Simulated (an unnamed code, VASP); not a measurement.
# Te2Mo: VASP beside the unnamed code, part 2 of 2

Aim: how closely do two programs agree when they are given the same cell, functional and k mesh? The cell is taken from a series of runs on this material, whose earlier steps may have relaxed, scaled, displaced or heated it; both programs get it as it stands.

VASP 6.6.1 and the unnamed code.

So far: Starting point; VASP: zone-centre phonons, PBEsol.

## Step 3: unnamed code: zone-centre phonons, PBEsol

Level of this step: the unnamed code beside VASP: Kohn-Sham DFT, plane waves, PBEsol (unnamed code).

The unnamed code runs on its PAW soft_1 files.

The same cell, functional, mesh and smearing now go to the unnamed code, which takes its cutoff from its data sets.

The input, input.yaml:

```yaml
crystal:
  lattice:
    - [3.6010829684, 0.0, 0.0]
    - [-1.8005414842, 3.1186293318, 0.0]
    - [0.0, 0.0, 30.424]
  atoms:
    - { symbol: Mo, position: [0.0, 0.0, 0.328687878] }
    - { symbol: Te, position: [0.3333333333, 0.6666666667, 0.3873003827] }
    - { symbol: Te, position: [0.6666666667, 0.3333333333, 0.2700753733] }
  periodic: [true, true, false]
kpoints:
  mp_grid: { grid: [15, 15, 1] }
hamiltonian:
  xc: pbesol
  pseudopotentials: { kind: paw, paw: { folder: soft_1 }, xc_functional: pbe }
scf:
  occupations: { method: methfessel_paxton, width: 0.2 }
output:
  eigenvalues: true
phonons:
  method: dfpt
```

Command:

```console
$ dft run input.yaml --threads 4 --pin off --max-ram 16384MiB --backend cpu --events-out ev --progress --plain --runs-dir out
```

Numbers of over 12 decimals in the logs are rounded to 6 here.

The program printed:

```text
Warning: crystal.symmetry: narrowed to the stabiliser of the run's FFT grids — unitary ops 12 → 6. A phonons.method: dfpt run fills in the rows of the dynamical matrix that it does not solve by its symmetry operations, which is exact only for operations that map its FFT grids onto themselves: filled in by any other, the frequencies could depend on the order in which like atoms are typed, or, by more than the grids' own error, on where the crystal sits among the grids' points. Excluded: 6 operations. The run can therefore solve more perturbations, solve them on more k-points, or both, and cost more. [rest of the remark cut]
Engine: dft, aarch64-unknown-linux-gnu
Pseudopotentials: kind: paw
Pseudopotential: Mo, paw, valence charge 14, recommended cutoff 420 eV (normal), soft_1/Mo.paw
Pseudopotential: Te, paw, valence charge 16, recommended cutoff 420 eV (normal), soft_1/Te.paw
Functional definition: PBEsol
  exchange = pbesol_x
  correlation = pbesol_c
Crystal: 3 atoms, lattice volume = 341.675 Å³
Basis set: ecut = 420 eV, 6545 PW (Γ), exchange–correlation on 50×50×432 points (8 copies of the dense FFT grid, shifted against one another)
Bands: 28, of which v1, the nominal top of the filled ones, is band 23 counted from 1 (22 counted from 0)
Symmetry: 12 space group operations
k-points: 64 of 225 (irreducible under 2 space group operations, time reversal used)
Non-local potential: Mo, projectors of the file, l = 0: 3, l = 1: 2, l = 2: 2, l = 3: 1
Non-local potential: Te, projectors of the file, l = 0: 2, l = 1: 2, l = 2: 2, l = 3: 1
PAW form: soft (Blöchl's): semilocal exchange-correlation on the pseudo side does not see the compensation charge
PAW frozen core: Mo, regenerated for the run's functional, and the local potential with it (the file was generated under x = pbe(κ = 0.804, μ = 0.219515), c = pbe(β = 0.066725))
PAW frozen core: Te, regenerated for the run's functional, and the local potential with it (the file was generated under x = pbe(κ = 0.804, μ = 0.219515), c = pbe(β = 0.066725))
PAW one-centre angular grid: Mo, 590 points (default); XC on 64 Gauss nodes
PAW one-centre angular grid: Te, 590 points (default); XC on 64 Gauss nodes
Initial density: superposition of atomic densities (neutral atoms: chi_scale 0, normalization atom)
Initial wavefunctions: pseudopotential atomic-orbital guess
Functional: x = pbesol(κ = 0.804, μ = 0.123457), c = pbesol(β = 0.046)
SCF iter   1: F=—  HF=-18701.613800 eV  |F-HF|=—  |Δ(HF+E_count)|=         —  Δρ=2.46e-2  dr2=2.92e0  ethr=3.10e-3  ⟨swp⟩=14.6  Hψ=13369  notcnv=0
preconditioner: auto → LDOS  [metal: Δε(μ)=0.103 eV  Ē_g=7.501 eV  σ=0.200 eV  W_gap=0.41  n_scr=18 (ndim 8)  ℏωp=8.5 eV  f_vac=0.741  D(μ)=1.17/eV (n_scr^D=6)  β→1.0]
SCF iter   2: F=—  HF=-18701.253004 eV  |F-HF|=—  |Δ(HF+E_count)|=   3.61e-1  S|Δr|=    0.00e0  Δρ=1.94e-2  dr2=1.85e0  ethr=3.10e-3  ⟨swp⟩=4.0  Hψ=4965  notcnv=0
SCF iter   3: F=—  HF=-18700.859161 eV  |F-HF|=—  |Δ(HF+E_count)|=   3.94e-1  S|Δr|=    0.00e0  Δρ=3.76e-3  dr2=9.25e-2  ethr=3.10e-3  ⟨swp⟩=3.7  Hψ=4441  notcnv=0
SCF iter   4: F=—  HF=-18700.852794 eV  |F-HF|=—  |Δ(HF+E_count)|=   6.37e-3  S|Δr|=    0.00e0  Δρ=1.16e-3  dr2=6.12e-3  ethr=2.01e-4  ⟨swp⟩=2.6  Hψ=3135  notcnv=0
SCF iter   5: F=—  HF=-18700.850661 eV  |F-HF|=—  |Δ(HF+E_count)|=   2.13e-3  S|Δr|=    0.00e0  Δρ=3.24e-4  dr2=3.57e-4  ethr=1.33e-5  ⟨swp⟩=3.7  Hψ=4458  notcnv=0
SCF iter   6: F=—  HF=-18700.850724 eV  |F-HF|=—  |Δ(HF+E_count)|=   6.29e-5  S|Δr|=    0.00e0  Δρ=5.14e-5  dr2=8.31e-6  ethr=7.76e-7  ⟨swp⟩=3.0  Hψ=3385  notcnv=0
SCF iter   7: F=—  HF=-18700.850730 eV  |F-HF|=—  |Δ(HF+E_count)|=   6.22e-6  S|Δr|=    0.00e0  Δρ=1.18e-5  dr2=3.64e-7  ethr=1.81e-8  ⟨swp⟩=3.5  Hψ=3989  notcnv=0
SCF iter   8: F=—  HF=-18700.850822 eV  |F-HF|=—  |Δ(HF+E_count)|=   9.17e-5  S|Δr|=    0.00e0  Δρ=2.93e-6  dr2=3.45e-8  ethr=7.92e-10  ⟨swp⟩=3.6  Hψ=4295  notcnv=0
SCF iter   9: F=—  HF=-18700.850822 eV  |F-HF|=—  |Δ(HF+E_count)|=   4.66e-8  S|Δr|=    0.00e0  Δρ=5.14e-7  dr2=9.54e-10  ethr=7.51e-11  ⟨swp⟩=3.2  Hψ=4053  notcnv=0
SCF iter  10: F=—  HF=-18700.850822 eV  |F-HF|=—  |Δ(HF+E_count)|=   3.41e-9  S|Δr|=    0.00e0  Δρ=1.11e-7  dr2=8.31e-11  ethr=2.07e-12  ⟨swp⟩=3.8  Hψ=4166  notcnv=0
SCF iter  11: F=-18700.850822 eV  HF=-18700.850822 eV  |F-HF|=1.24e-10  |Δ(HF+E_count)|=  7.75e-10  S|Δr|=    0.00e0  Δρ=3.42e-8  dr2=3.42e-12  ethr=1.00e-12  ⟨swp⟩=16.2  Hψ=14288  notcnv=0
SCF 1 converged in 11 iterations: F = -18700.850822 eV  dr2 = 3.42e-12
  greatest PAW one-centre occupation: 0.998 electrons in one spin orbital (limit 2), on the Mo atom at site 0 (counted from 0), in its partial waves of l = 0
DFPT response loops at Γ: preconditioner auto → none (partly filled bands, converged f_vac=0.747); β = 0.50; Broyden in place of MSR1
SCF converged after 11 iterations
Stability not checked: this state was not tested for a lower state beside it, because cold or Methfessel-Paxton smearing, or corrected tetrahedra, fill the levels in a way that the test cannot read (fill_not_monotonic; see scf.lower_state_search)
Free energy (F): -18700.850822 eV
Harris-Foulkes:  -18700.850822 eV  (|F-HF|=1.24e-10)
Internal energy: -18700.859416 eV  (E = F + TS)
E sigma→0 (E₀):  -18700.852970 eV
Entropy (-TS):   0.008594 eV (2.865 meV/atom)
Fermi energy:    -4.258145 eV
Step filling:    the computed levels leave a gap of 0.0000 eV = 0.0 smearing widths at the electron count; against every level under it full and every level over it empty, smearing changes F+E_penalty+E_count by +2.923 meV and its σ→0 estimate by +0.775 meV
--- Per-component energies (eV) ---
  E_band       = -1364.812509
  E_kinetic    = 765.978597
  E_local      = -102818.972597  (includes V_loc(G=0)·N_el)
  E_nonlocal   = 288.873387
  E_hartree    = 50887.914835
  E_xc         = -416.959793
  E_vxc        = -421.324271  (∫ρ·V_xc dr)
  E_paw        = -12342.784096  (= ΣΔE_a)
  E_vpaw       = -955.197322  (= ΣTr[D̂ρ^β])
  E_aug_tail   = 0.000212  (compensation charges beyond the density's cutoff)
  E_ewald      = 44934.131116
  E_core_change = 0.958922  (= ΣΔE_core)
  E_smearing   = 0.008594  (= −TS)
  E_closure    = 0.000000  (closes the sum)
  Σ components = -18700.850822   (vs F -18700.850822, Δ=0.00e0)
--- Band table (eV; the first three rows and the last of 64) ---
  k-point 0: bands = [... 19 lower, -6.7252, -5.3170, -5.2370, -5.2370, -3.3627, -3.3627, -0.9288, -0.9288, ... 1 higher]
  k-point 1: bands = [... 19 lower, -6.4712, -5.4279, -5.3308, -5.2959, -3.5537, -3.3120, -1.3570 (-1.3569°), -1.0288, ... 1 higher]
  k-point 2: bands = [... 19 lower, -6.3247, -5.8862, -5.5325, -5.3245, -3.8139, -3.2430, -2.0918, -1.2337, ... 1 higher]
  k-point 63: bands = [... 19 lower, -7.7739, -7.5418, -6.7014, -4.6131, -4.1860, -3.5370, -2.9389, -1.3108, ... 1 higher]
  ° read free of the cell's end (the report's vacuum.weakly_bound_levels)
--- Phonons (Γ-DFPT): 6 representative perturbations + reference, on 64 of 225 k-points (Σ response iterations 29) ---
  ASR residual: 8.032e-5 → 0.000e0 eV/Å²; symmetrization residual: 4.713e-5 eV/Å²
  The last average, over the group as it would stand without the narrowing to the FFT grids, took up to 1.442e-5 eV/Å² of the zone centre's force constants
  ASR residual per site (eV/Å²): 4.14e-5 8.03e-5 4.99e-5
  Γ frequencies (cm⁻¹): 0.00 0.00 0.00 112.24 112.24 155.08 160.75 160.75 252.23
  non-analytic LO–TO correction: not included (Born effective charges unavailable; polar crystals: no LO–TO splitting at Γ)
```

The job ended after 2.7 min (4 threads of Arm Neoverse V1, shared host; peak memory 2.2 GiB).

## Step 4: Differences

Known differences besides the potentials themselves: the unnamed code cuts the interaction across the vacuum, VASP repeats the sheet with a dipole correction (LDIPOL); the data sets hold 46 valence electrons in the unnamed code (on its PAW soft_1 files) and 26 in VASP; the cutoff is 420 eV in the unnamed code and 500 eV in VASP; the unnamed code makes its cores anew for this functional, VASP keeps those of its PBE data sets. Total energies have different zeros and are not compared.

The two programs side by side:

| quantity | unnamed code | VASP | difference |
| --- | --- | --- | --- |
| frequency 1 of the sorted lists (cm⁻¹) | 0.0 | -113.5 | +113.5 |

That frequency is where the two lists differ most. Here are all the zone-centre modes by rising frequency (cm⁻¹; imaginary ones negative). Three are rigid translations and should lie at zero:

| program | modes |
| --- | --- |
| unnamed code | 0.0, 0.0, 0.0, 112.2, 112.2, 155.1, 160.8, 160.8, 252.2 |
| VASP | -113.5, 0.0, 0.0, 112.3, 112.3, 155.5, 160.7, 160.7, 352.9 |

Not compared: the zone-centre modes one by one (VASP has an acoustic mode far from zero). Where the cell holds vacuum, a pressure given here is an average over it and none of the material.

## Step 5: Results

```json
{
 "difference in frequency 1 of the sorted lists (zone-centre phonons, PBEsol)": "113 cm⁻¹"
}
```

What this shows: The difference in frequency 1 of the sorted lists is 113 cm⁻¹ (zone-centre phonons, PBEsol). The data sets hold unlike numbers of valence electrons (46 in the unnamed code and 26 in VASP), so part of the differences may come from the potentials. What causes the difference of the zone-centre phonons, PBEsol pair stays open here. How closely two codes agree says nothing of how well the functional describes the real material.

## Correction: the dipole correction in a response run

The run discussed here is shown in an earlier part, not in this one.

The input of VASP's phonon run of Te2Mo at PBEsol combines linear response (IBRION = 8) with the dipole correction (LDIPOL). VASP doesn't warn of that, but in this version the combination can spoil the modes that move atoms along the normal. The modes show it: a free slab can be moved in any direction at no cost, so three of them must be zero, yet only two lie within 10 cm⁻¹ of zero.

The rerun leaves the dipole correction out. Changes to INCAR:

```diff
-LDIPOL = .TRUE.
-IDIPOL = 3
-DIPOL = 0.5 0.5 0.329
-LVHAR = .TRUE.
-KPAR = 2
+KPAR = 8
```

KPAR shares the k points among the ranks. The runs side by side:

| run | LDIPOL |
| --- | --- |
| first run | on |
| rerun | off |
| finite displacements | on |

The modes in cm⁻¹, with imaginary ones negative and each column sorted, so that a row need not be the same vibration throughout:

| no. | first run | rerun | finite displacements | unnamed code, unchanged |
| --- | --- | --- | --- | --- |
| 1 | -113.5 | 0.0 | 0.0 | 0.0 |
| 2 | 0.0 | 0.0 | 0.0 | 0.0 |
| 3 | 0.0 | 0.0 | 0.0 | 0.0 |
| 4 | 112.3 | 112.3 | 112.3 | 112.2 |
| 5 | 112.3 | 112.3 | 112.3 | 112.2 |
| 6 | 155.5 | 155.5 | 155.4 | 155.1 |
| 7 | 160.7 | 160.7 | 160.8 | 160.8 |
| 8 | 160.7 | 160.7 | 160.8 | 160.8 |
| 9 | 352.9 | 252.9 | 253.0 | 252.2 |

Finite displacements (IBRION = 6) are an independent check, and do work with the dipole correction. Row by row, the rerun and that check differ by at most 0.2 cm⁻¹. Differences are taken before rounding. The first run was on 2 MPI ranks of Intel Xeon 6975P-C (Granite Rapids), shared host. The new runs used another build of VASP 6.6.1, on 8 MPI ranks of AMD EPYC (Zen 4) in a virtual machine, shared host.

Row by row, the first run and the rerun differ most at no. 1 (-113.5 against 0.0 cm⁻¹) and no. 9 (352.9 against 252.9 cm⁻¹). Row by row, the rerun and the unnamed code differ by at most 0.7 cm⁻¹. These values supersede the first ones. Other numbers and conclusions above still rest on the first settings, and may be off too.

[Lines on the potential files, build, host, timing and source positions are cut from VASP's logs without a mark.]

[Logs are printed without paths, hosts, clocks, repeated set-up lines and the standing remarks that a program may print on its own settings, such as how far it seeks lower states.]

[Hosts, paths, dates, database ids (printed as entryN), source tags and the programs' standing remarks are cut or masked in the printed files.]

[VASP runs that did not converge can be left out without a line of their own.]
